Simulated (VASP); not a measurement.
# MgW (P4/mmm) in VASP: a series of runs

Runs on MgW. Level: PBE. Tasks: single point, relaxation of cell and atoms.

Everything below comes from runs of VASP 6.6.1. Logs are shortened: lines on timing, memory, paths and dates and some standing lists are left out, and cuts for length are marked.

## 1. The cell of the first run

Symmetry: P4/mmm, No. 123, tetragonal system. Conventional cell: a = 3.870 Å, b = 3.870 Å, c = 2.562 Å, α = 90.00°, β = 90.00°, γ = 90.00°. Mg (site symmetry 4/mmm) has 2 Mg at 2.56 Å and 4 W at 2.74 Å within 3.4 Å. Within 3.4 Å of W (site symmetry 4/mmm) lie 2 W at 2.56 Å and 4 Mg at 2.74 Å.

## 2. Single point, PBE

File INCAR:

```
ALGO = Fast
EDIFF = 1E-6
ENCUT = 520
GGA = PE
ISIF = 2
ISMEAR = 0
LASPH = T
LCHARG = F
LREAL = F
LWAVE = F
NBANDS = 15
NELM = 100
PREC = Accurate
SIGMA = 0.1
```

File KPOINTS:

```
k-points
0
Gamma
  4 4 6
```

File POSCAR:

```
MgW
1.0
    2.7365479644     -2.7365674270      0.0000000000
    2.7365479644      2.7365674270      0.0000000000
    0.0000000000      0.0000000000      2.5624130718
Mg W
1 1
Direct
    0.5000000000      0.5000000000      0.0000000000
    0.0000000000      0.0000000000      0.0000000000
```

Potentials or basis: VASP PAW PBE potentials, release 64 (Mg, W_sv).

Started as:

```sh
> cat potpaw_PBE.64/Mg/POTCAR potpaw_PBE.64/W_sv/POTCAR > POTCAR
> mpirun -np 1 vasp_std > vasp.out
```

OUTCAR:

```text
EDIFF = 1E-6
   ENCUT = 520
   GGA = PE
   ISIF = 2
   ISMEAR = 0
   LASPH = T
   LREAL = F
   NELM = 100
   PREC = Accurate

 ion  position               nearest neighbor table
   1  0.500  0.500  0.000-   2 2.74   2 2.74   2 2.74   2 2.74
   2  0.000  0.000  0.000-   1 2.74   1 2.74   1 2.74   1 2.74

  LATTYP: Found a simple tetragonal cell.
 ALAT       =     3.8700770075
 C/A-ratio  =     0.6621090657

  Lattice vectors:

 A1 = (   2.7365479644,  -2.7365674270,   0.0000000000)
 A2 = (   2.7365479644,   2.7365674270,   0.0000000000)
 A3 = (   0.0000000000,   0.0000000000,   2.5624130718)

Analysis of symmetry for initial positions (statically):
=====================================================================
 Subroutine PRICEL returns:
 Original cell was already a primitive cell.

 Routine SETGRP: Setting up the symmetry group for a
 simple tetragonal supercell.

 Subroutine GETGRP returns: Found 16 space group operations
 (whereof 16 operations were pure point group operations)
 out of a pool of 16 trial point group operations.

The static configuration has the point symmetry D_4h.

Analysis of symmetry for dynamics (positions and initial velocities):
=====================================================================
 Subroutine PRICEL returns:
 Original cell was already a primitive cell.

 Routine SETGRP: Setting up the symmetry group for a
 simple tetragonal supercell.

 Subroutine GETGRP returns: Found 16 space group operations
 (whereof 16 operations were pure point group operations)
 out of a pool of 16 trial point group operations.

The dynamic configuration has the point symmetry D_4h.

 Subroutine INISYM returns: Found 16 space group operations
 (whereof 16 operations are pure point group operations),
 and found     1 'primitive' translations

----------------------------------------------------------------------------------------

                                     Primitive cell

  volume of cell :      38.3785

  direct lattice vectors                    reciprocal lattice vectors
     2.736547964 -2.736567427  0.000000000     0.182711945 -0.182710645  0.000000000
     2.736547964  2.736567427  0.000000000     0.182711945  0.182710645  0.000000000
     0.000000000  0.000000000  2.562413072     0.000000000  0.000000000  0.390257141

  length of vectors
     3.870077007  3.870077007  2.562413072     0.258392791  0.258392791  0.390257141

  position of ions in fractional coordinates (direct lattice)
     0.500000000  0.500000000  0.000000000
     0.000000000  0.000000000  0.000000000

  ion indices of the primitive-cell ions
   primitive index   ion index
                 1           1
                 2           2

----------------------------------------------------------------------------------------

 KPOINTS: k-points

Automatic generation of k-mesh.
 Grid dimensions read from file:
 generate k-points for:    4    4    6

 Generating k-lattice:

  Cartesian coordinates                     Fractional coordinates (reciprocal lattice)
     0.045677986 -0.045677661  0.000000000     0.250000000  0.000000000  0.000000000
     0.045677986  0.045677661  0.000000000     0.000000000  0.250000000  0.000000000
     0.000000000  0.000000000  0.065042857     0.000000000  0.000000000  0.166666667

  Length of vectors
     0.064598198  0.064598198  0.065042857

  Shift w.r.t. Gamma in fractional coordinates (k-lattice)
     0.000000000  0.000000000  0.000000000

 Subroutine IBZKPT returns following result:
 ===========================================

 Found     24 irreducible k-points:

 Following reciprocal coordinates:
            Coordinates               Weight
  0.000000  0.000000  0.000000      1.000000
  0.250000 -0.000000  0.000000      4.000000
  0.500000 -0.000000  0.000000      2.000000
  0.250000  0.250000  0.000000      4.000000
  0.500000  0.250000  0.000000      4.000000
  0.500000  0.500000  0.000000      1.000000
[... 16 lines left out ...]
  0.500000  0.250000  0.500000      4.000000
  0.500000  0.500000  0.500000      1.000000
   k-points           NKPTS =     24   k-points in BZ     NKDIM =     24   number of bands    NBANDS=     15
   number of dos      NEDOS =    301   number of ions     NIONS =      2
   total plane-waves  NPLWV =  18000
   dimension x,y,z NGX =    30 NGY =   30 NGZ =   20
   dimension x,y,z NGXF=    60 NGYF=   60 NGZF=   40
   ions per type =               1   1
   NGX,Y,Z   is equivalent  to a cutoff of  12.89, 12.89, 12.98 a.u.
   NGXF,Y,Z  is equivalent  to a cutoff of  25.77, 25.77, 25.95 a.u.
 SYSTEM =  unknown system
   PREC   = accura    normal or accurate (medium, high low for compatibility)
   ISTART =      0    job   : 0-new  1-cont  2-samecut
   ICHARG =      2    charge: 1-file 2-atom 10-const
   ISPIN  =      1    spin polarized calculation?
   LNONCOLLINEAR =      F non collinear calculations
   LSORBIT =      F    spin-orbit coupling
   LASPH  =      T    aspherical Exc in radial PAW
[... 31 lines left out ...]
   LEPSILON=     F    determine dielectric tensor
   LRPA    =     F    only Hartree local field effects (RPA)
 non-spin polarized calculation
 RMM-DIIS sequential band-by-band and
 Gauss-broadening in eV      SIGMA  =   0.10
  energy-cutoff  :      520.00
  volume of cell :       38.38
 maximum number of plane-waves:      1052
 NGX is ok and might be reduce to    30
   NGX = 15   NGY = 15   NGZ =  9

 number of electron      16.0000004 magnetization

 Free energy of the ion-electron system (eV)
  ---------------------------------------------------
  ext. energy  EPLUGINS =         0.00000000
  ---------------------------------------------------
  free energy    TOTEN  =       -11.51629595 eV

  energy without entropy =      -11.50215150  energy(sigma->0) =      -11.50922372

 E-fermi :   5.8535     XC(G=0): -10.7610

 val. band max:        5.8497111393   @ k =   0.2500  -0.0000   0.5000
 cond. band min:       5.8740693137   @ k =   0.2500   0.2500   0.3333
 fundamental gap:      0.0243581745
 Fermi energy:         5.8535140944

 k-point     1 :       0.0000    0.0000    0.0000
  band No.  band energies     occupation
      1     -68.0390      2.00000
      2     -32.2423      2.00000
      3     -32.2422      2.00000
      4     -31.5039      2.00000
      5      -1.8524      2.00000
      6       2.1594      2.00000
      7       3.3572      2.00000
      8       5.3561      2.00000
      9       8.5885      0.00000
     10       8.5886      0.00000
     11       9.4743      0.00000
     12       9.4744      0.00000
     13      11.5077      0.00000
     14      16.3461      0.00000
     15      18.6979      0.00000

 k-point     2 :       0.2500   -0.0000    0.0000
  band No.  band energies     occupation
      1     -68.0388      2.00000
      2     -32.2548      2.00000
      3     -32.2418      2.00000
      4     -31.5035      2.00000
      5      -1.1408      2.00000
      6       2.1327      2.00000
      7       3.2403      2.00000
      8       4.6602      2.00000
      9       6.7535      0.00000
     10       9.3327      0.00000
     11       9.4950      0.00000
     12      10.0661      0.00000
     13      12.8438      0.00000
     14      16.0182      0.00000
     15      17.2880      0.00000

 k-point     3 :       0.5000   -0.0000    0.0000
  band No.  band energies     occupation
      1     -68.0386      2.00000
      2     -32.2673      2.00000
      3     -32.2413      2.00000
      4     -31.5031      2.00000
      5       0.1921      2.00000
      6       1.5444      2.00000
      7       2.6065      2.00000
      8       4.1927      2.00000
      9       6.4998      0.00000
     10       9.1980      0.00000
     11       9.5157      0.00000
     12      11.4873      0.00000
     13      11.8109      0.00000
     14      15.4855      0.00000
     15      18.0409      0.00000
[... 343 lines left out ...]
 k-point    23 :       0.5000    0.2500    0.5000
  band No.  band energies     occupation
      1     -67.9069      2.00000
      2     -33.0495      2.00000
      3     -32.0810      2.00000
      4     -32.0706      2.00000
      5       2.3426      2.00000
      6       3.1401      2.00000
      7       5.2664      2.00000
      8       5.5506      1.99998
      9       7.7956      0.00000
     10       8.7223      0.00000
     11       8.7224      0.00000
     12       9.3188      0.00000
     13      13.0269      0.00000
     14      14.4731      0.00000
     15      16.4801      0.00000

 k-point    24 :       0.5000    0.5000    0.5000
  band No.  band energies     occupation
      1     -67.9068      2.00000
      2     -33.0483      2.00000
      3     -32.0798      2.00000
      4     -32.0797      2.00000
      5       2.6239      2.00000
      6       2.6240      2.00000
      7       4.8065      2.00000
      8       7.7633      0.00000
      9       7.7890      0.00000
     10       7.8178      0.00000
     11       9.5443      0.00000
     12       9.5443      0.00000
     13      11.3084      0.00000
     14      14.6889      0.00000
     15      14.6890      0.00000

------------------------ aborting loop because EDIFF is reached ----------------------------------------

  FORCE on cell =-STRESS in cart. coord.  units (eV):
  Direction    XX          YY          ZZ          XY          YZ          ZX
  --------------------------------------------------------------------------------------
  -------------------------------------------------------------------------------------
  Total       -0.0164722     -0.0164724      0.1138977      0.0000000     -0.0000000      0.0000000
  in kB       -0.6876598     -0.6876696      4.7548527      0.0000000     -0.0000000      0.0000000
  external PRESSURE =       1.1265078 kB  Pullay stress =       0.0000000 kB

 VOLUME and BASIS-vectors are now :
 -----------------------------------------------------------------------------
  energy-cutoff  :      520.00
  volume of cell :       38.38
      direct lattice vectors                 reciprocal lattice vectors
     2.736547964 -2.736567427  0.000000000     0.182711945 -0.182710645  0.000000000
     2.736547964  2.736567427  0.000000000     0.182711945  0.182710645  0.000000000
     0.000000000  0.000000000  2.562413072     0.000000000  0.000000000  0.390257141

 POSITION                                       TOTAL-FORCE (eV/Angst)
 -----------------------------------------------------------------------------------
      2.73655      0.00000      0.00000         0.000000     -0.000000      0.000000
      0.00000      0.00000      0.00000        -0.000000      0.000000      0.000000
 -----------------------------------------------------------------------------------
    total drift:                               -0.000000     -0.000000      0.000000

  FREE ENERGIE OF THE ION-ELECTRON SYSTEM (eV)
  ---------------------------------------------------
  free  energy   TOTEN  =       -11.5162959452 eV

  energy  without entropy=      -11.5021515007  energy(sigma->0) =      -11.50922372
```

Wall time 11 s (1 thread of Intel Xeon Platinum 8259CL at 2.50GHz (Skylake/Cascade Lake), shared host); peak memory 0.15 GiB.

Results:

| Property | Result |
| --- | --- |
| Free energy | -11.5163 eV |
| Pressure | 0.1 GPa |
| Band gap on the k mesh | zero (band 8 reaches 7.76 eV, above the bottom of band 9 at 5.44 eV) |

Stress tensor (GPa, compression positive):
```
-0.07  0.00  0.00
 0.00 -0.07  0.00
 0.00  0.00  0.48
```

Caveat: the k points lie up to 0.41 Å⁻¹ apart; spin-orbit coupling is left out, which moves the levels of the heavy elements.

## 3. Single point, PBE

This run uses another cell than the first one, of 19.36 Å³/atom, 1.009 times its volume.

File INCAR:

```
PREC = Accurate
ENCUT = 520
EDIFF = 1E-7
ISMEAR = 0
SIGMA = 0.1
LREAL = F
LASPH = T
NELM = 80
ALGO = Fast
ISIF = 2
LWAVE = F
LCHARG = F
GGA = PE
NBANDS = 15
```

File KPOINTS:

```
regular mesh
0
Gamma
  14 14 22
```

File POSCAR:

```
MgW
1.0
    3.8663676062      0.0000000000      0.0000000000
    0.0000000000      3.8663676062      0.0000000000
    0.0000000000      0.0000000000      2.5900352985
Mg W
1 1
Direct
    0.5000000000      0.5000000000      0.0000000000
    0.0000000000      0.0000000000      0.0000000000
```

Potentials or basis: VASP PAW PBE potentials, release 64 (Mg, W_sv).

Started as:

```sh
> cat potpaw_PBE.64/Mg/POTCAR potpaw_PBE.64/W_sv/POTCAR > POTCAR
> mpirun -np 1 vasp_std > vasp.out
```

Wall time 3.1 min (1 thread of Intel Xeon Platinum 8259CL at 2.50GHz (Skylake/Cascade Lake), shared host); peak memory 0.37 GiB.

The run converged. Its results:

| Quantity | Value |
| --- | --- |
| Free energy | -11.3795 eV |
| Pressure | 0.1 GPa |
| Band gap on the k mesh | zero (band 8 reaches 7.62 eV, above the bottom of band 9 at 5.21 eV) |

Stress tensor (GPa, compression positive):
```
-0.05  0.00  0.00
 0.00 -0.05  0.00
 0.00  0.00  0.39
```

Levels at points of the mesh, in eV from the Fermi level:
| k point | band 4 | band 5 | band 6 | band 7 | band 8 | band 9 | band 10 | band 11 | band 12 | band 13 |
| --- | --- | --- | --- | --- | --- | --- | --- | --- | --- | --- |
| (0.00, 0.00, 0.00) | -37.31 | -7.60 | -3.45 | -2.43 | -0.42 | 2.85 | 2.85 | 3.56 | 3.56 | 5.76 |
| (0.50, 0.00, 0.00) | -37.30 | -5.52 | -4.20 | -3.05 | -1.58 | 0.73 | 3.27 | 3.60 | 5.75 | 6.08 |
| (0.50, 0.50, 0.00) | -37.30 | -4.32 | -4.27 | -1.55 | -1.55 | 0.06 | 1.06 | 3.30 | 3.30 | 4.20 |
| (0.00, 0.00, 0.50) | -37.89 | -2.90 | -1.97 | -1.97 | -1.21 | -0.45 | 0.76 | 8.20 | 8.20 | 8.67 |
| (0.50, 0.00, 0.50) | -37.89 | -3.59 | -1.75 | -1.37 | 0.15 | 1.75 | 1.85 | 1.93 | 4.09 | 8.36 |
| (0.50, 0.50, 0.50) | -37.91 | -3.06 | -3.06 | -1.08 | 1.91 | 1.96 | 2.00 | 3.63 | 3.63 | 5.42 |

Caveat: spin-orbit coupling is left out, which moves the levels of the heavy elements.

## 4. Relaxation of cell and atoms, PBE

File INCAR:

```
PREC = Accurate ; ENCUT = 600
EDIFF = 1E-6 ; ISMEAR = 0
SIGMA = 0.1 ; LREAL = False
LASPH = True ; NELM = 60
ALGO = Fast ; ISIF = 3
LWAVE = False ; LCHARG = False
GGA = PE ; IBRION = 2
NSW = 100 ; EDIFFG = -0.01
```

File KPOINTS:

```
Automatic mesh
0
Gamma
  14 14 22
```

File POSCAR:

```
MgW
1.0
    3.8700770075      0.0000000000      0.0000000000
    0.0000000000      3.8700770075      0.0000000000
    0.0000000000      0.0000000000      2.5624130718
Mg W
1 1
Direct
    0.5000000000      0.5000000000      0.0000000000
    0.0000000000      0.0000000000      0.0000000000
```

Started as:

```sh
> cat potpaw_PBE.64/Mg/POTCAR potpaw_PBE.64/W_sv/POTCAR > POTCAR
> mpirun -np 1 vasp_std > vasp.out
```

It took 4.6 min on 1 thread of Intel Xeon Platinum 8259CL at 2.50GHz (Skylake/Cascade Lake), shared host; peak memory 0.41 GiB.

It converged, with:

| Quantity | Value |
| --- | --- |
| Free energy | -11.3798 eV |
| Relaxed volume | 19.37 Å³/atom |
| Relaxed cell | a = 3.865 Å, b = 3.865 Å, c = 2.593 Å, α = 90.00°, β = 90.00°, γ = 90.00° |
| Space group after relaxing (to 0.05 Å) | P4/mmm (No. 123) |
| Energy gained by relaxing | 3.1 meV/atom |
| Ionic steps | 4 |
| Pressure after relaxing | 0.0 GPa |
| Band gap on the k mesh | zero (band 8 reaches 7.61 eV, above the bottom of band 9 at 5.19 eV) |

The path:
| step | energy change (eV) | largest force (eV/Å) | pressure (GPa) | volume (Å³) |
| --- | --- | --- | --- | --- |
| 1 | 0.0000 | 0.0000 | 1.35 | 38.38 |
| 2 | 0.0014 | 0.0000 | -1.45 | 39.27 |
| 3 | -0.0062 | 0.0000 | -0.10 | 38.80 |
| 4 | -0.0062 | 0.0000 | 0.03 | 38.74 |

Final structure:
```
Mg W
1.0
     3.86515    0.00000    0.00000
     0.00000    3.86515    0.00000
     0.00000    0.00000    2.59293
Mg W
1 1
Direct
  0.50000 0.50000 0.00000
  0.00000 0.00000 0.00000
```

Levels at points of the mesh, in eV from the Fermi level:
| k point | band 4 | band 5 | band 6 | band 7 | band 8 | band 9 | band 10 | band 11 | band 12 |
| --- | --- | --- | --- | --- | --- | --- | --- | --- | --- |
| (0.00, 0.00, 0.00) | -37.31 | -7.59 | -3.44 | -2.42 | -0.42 | 2.87 | 2.87 | 3.55 | 3.55 |
| (0.50, 0.00, 0.00) | -37.31 | -5.51 | -4.20 | -3.04 | -1.57 | 0.74 | 3.25 | 3.59 | 5.76 |
| (0.50, 0.50, 0.00) | -37.31 | -4.31 | -4.26 | -1.54 | -1.54 | 0.07 | 1.07 | 3.29 | 3.29 |
| (0.00, 0.00, 0.50) | -37.89 | -2.91 | -1.96 | -1.96 | -1.21 | -0.45 | 0.76 | 8.20 | 8.20 |
| (0.50, 0.00, 0.50) | -37.89 | -3.58 | -1.73 | -1.38 | 0.15 | 1.75 | 1.84 | 1.94 | 4.10 |
| (0.50, 0.50, 0.50) | -37.91 | -3.04 | -3.04 | -1.08 | 1.91 | 1.96 | 2.01 | 3.62 | 3.62 |

Caveat: spin-orbit coupling is left out, which moves the levels of the heavy elements.

## 5. Single point, PBE

File INCAR:

```
ALGO = Normal
EDIFF = 1E-6
ENCUT = 600
GGA = PE
GGA_COMPAT = F
ISIF = 2
ISMEAR = 0
LASPH = T
LCHARG = F
LREAL = F
LWAVE = F
NBANDS = 19
NELM = 120
PREC = Accurate
SIGMA = 0.1
```

File KPOINTS:

```
k-points
0
Gamma
  4 4 6
```

File POSCAR:

```
MgW
1.0
    2.7365479644     -2.7365674270      0.0000000000
    2.7365479644      2.7365674270      0.0000000000
    0.0000000000      0.0000000000      2.5624130718
Mg W
1 1
Direct
    0.5000000000      0.5000000000      0.0000000000
    0.0000000000      0.0000000000      0.0000000000
```

Potentials or basis: VASP PAW PBE potentials, release 64 (Mg_sv, W_sv).

Started as:

```sh
> cat potpaw_PBE.64/Mg_sv/POTCAR potpaw_PBE.64/W_sv/POTCAR > POTCAR
> mpirun -np 1 vasp_std > vasp.out
```

Run time: 8.9 s. Hardware: 1 thread of AMD EPYC 9R45 (Zen 5), shared host; peak memory 0.13 GiB.

The run converged. Its results:

```yaml
Free_energy: -11.5288 eV
Pressure: 0.0 GPa
Band_gap_on_the_k_mesh: zero (band 12 reaches 7.63 eV, above the bottom of band 13 at 5.30 eV)
```

Stress tensor (GPa, compression positive):
```
-0.08  0.00  0.00
 0.00 -0.08  0.00
 0.00  0.00  0.31
```

Levels at points of the mesh, in eV from the Fermi level:
| k point | band 9 | band 10 | band 11 | band 12 | band 13 | band 14 | band 15 | band 16 |
| --- | --- | --- | --- | --- | --- | --- | --- | --- |
| (0.00, 0.00, 0.00) | -7.70 | -3.69 | -2.50 | -0.50 | 2.73 | 2.73 | 3.62 | 3.62 |
| (0.50, 0.00, 0.00) | -5.66 | -4.30 | -3.24 | -1.66 | 0.65 | 3.34 | 3.66 | 5.64 |
| (0.50, 0.50, 0.00) | -4.51 | -4.41 | -1.64 | -1.64 | -0.07 | 1.00 | 3.38 | 3.38 |
| (0.00, 0.00, 0.50) | -2.85 | -2.18 | -2.18 | -1.23 | -0.42 | 0.77 | 8.24 | 8.24 |
| (0.50, 0.00, 0.50) | -3.74 | -1.96 | -1.33 | 0.17 | 1.83 | 1.83 | 1.94 | 3.98 |
| (0.50, 0.50, 0.50) | -3.23 | -3.23 | -1.04 | 1.91 | 1.94 | 1.96 | 3.68 | 3.68 |

Caveat: the k points lie up to 0.41 Å⁻¹ apart; the cutoff is under 1.25 times the usual one of these potentials, so pressure, stress and relaxed cells hold a basis-set (Pulay) error; spin-orbit coupling is left out, which moves the levels of the heavy elements.

## 6. Summary

```tsv
task	potentials or basis	cell	k mesh	cutoff (eV)	second run	gap on the mesh (eV)	pressure (GPa)
single point	VASP PAW PBE potentials, release 64 (Mg, W_sv)	a = 3.870, b = 3.870, c = 2.562 Å, 2 atoms	4 × 4 × 6	520	-	none	0.1
single point	VASP PAW PBE potentials, release 64 (Mg, W_sv)	a = 3.866, b = 3.866, c = 2.590 Å, 2 atoms	14 × 14 × 22	520	-	none	0.1
relaxation of cell and atoms	VASP PAW PBE potentials, release 64 (Mg, W_sv)	relaxed from a = 3.870, b = 3.870, c = 2.562 Å, 2 atoms	14 × 14 × 22	600	-	none	0.0
single point	VASP PAW PBE potentials, release 64 (Mg_sv, W_sv)	a = 3.870, b = 3.870, c = 2.562 Å, 2 atoms	4 × 4 × 6	600	valence_matched	none	0.0
```

Alike in all rows: level PBE; no spin polarisation; smearing gaussian 0.1 eV.

Caveats: some runs use coarse meshes; spin-orbit coupling is left out, which moves the levels of the heavy elements; the cutoff is under 1.25 times the usual one of these potentials, so pressure, stress and relaxed cells hold a basis-set (Pulay) error (some runs).

Absolute energies hang on the potentials; compare differences alone.

The «fundamental gap» in VASP's log is the distance between the sampled levels on either side of the Fermi energy, which even a metal has on a finite mesh.

A closer look at the VASP input:

There is a fault in the input of one of the VASP runs behind these results (MgW, PBE, 4×4×6 mesh, Mg_sv W_sv). ENCUT = 600 eV leaves little margin over the default cutoff (ENMAX) of the Mg_sv potential. An incomplete basis shows most in the stress, where it acts as a false pressure (Pulay stress), and so also in a relaxed cell. The usual choice for stresses is about 1.3 times the largest ENMAX.

So the calculation was run again with this line in the INCAR, and nothing else changed:

```
ENCUT = 650
```

|  | first run | second run |
| --- | --- | --- |
| pressure (GPa) | 0.05 | -0.16 |

With the change the pressure falls by 0.21 GPa. As far as this setting goes, the second run's values are the better ones. The other settings and the input cell are as before, and weren't tested.

Both runs used VASP 6.6.1, the later one in a build with local bug fixes that don't change this comparison. The second took 8.2 s on one core of an Intel Xeon 6975P-C, on a shared host.
